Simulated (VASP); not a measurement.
Input of a VASP 6.6.1 run:

INCAR

```
SYSTEM = MgO
  PREC = Accurate
  ENCUT = 600
  EDIFF = 1E-6
  ISMEAR = 0
  SIGMA = 0.1
  LREAL = .FALSE.
  LASPH = .TRUE.
  NELM = 120
  ALGO = Normal
  ISIF = 2
  LWAVE = .FALSE.
  LCHARG = .FALSE.
  GGA = CA
  NBANDS = 15
  GGA_COMPAT = .FALSE.
```

Contents of KPOINTS:

```
Automatic mesh
0
G
  9 9 6
  0 0 0
```

Contents of POSCAR:

```
MgO
1.0
    2.9380209034      0.0000000000      0.0000000000
   -1.4690104517      2.5444007392      0.0000000000
    0.0000000000      0.0000000000      2.6796800000
Mg O
1 1
Direct
    0.0000000000      0.0000000000      0.0000000000
    0.3333333300      0.6666666700      0.5000000000
```

Potentials or basis: VASP PAW LDA potentials, release 64 (Mg_sv, O).

Command:

```sh
$ cat potpaw_LDA.64/Mg_sv/POTCAR potpaw_LDA.64/O/POTCAR > POTCAR
$ mpirun -np 1 vasp_std > vasp.out
```

Q: What does it give for the band gap on the k mesh?

A: 2.97 eV, indirect (least direct gap 3.37 eV).

Q: Estimate the pressure.

A: -9.3 GPa.

Stress tensor (GPa, compression positive):
```
 -8.92   0.00   0.00
  0.00  -8.92   0.00
  0.00   0.00 -10.01
```

Caveat: the cutoff is under 1.25 times the usual one of these potentials, so pressure, stress and relaxed cells hold a basis-set (Pulay) error. A k mesh can miss the band edges.

A closer look at the VASP input:

A setting needs another look in the VASP run above. ENCUT = 600 eV leaves little margin over the default cutoff (ENMAX) of the Mg_sv potential. An incomplete basis shows most in the stress, where it acts as a false pressure (Pulay stress), and so also in a relaxed cell. The usual choice for stresses is about 1.3 times the largest ENMAX.

So the calculation was run again with this line in the INCAR, and nothing else changed:

```
ENCUT = 650
```

|  | first run | second run |
| --- | --- | --- |
| pressure (GPa) | -9.28 | -9.61 |
| gap on the k mesh (eV) | 2.97 | 2.97 |

With the change the pressure falls by 0.33 GPa. As far as this setting goes, the second run's values are the better ones. The other settings and the input cell are as before, and weren't tested.

Both runs used VASP 6.6.1, the later one in a build with local bug fixes that don't change this comparison. The second took 7.7 s on one core of an Intel Xeon Platinum 8259CL, on a shared host.
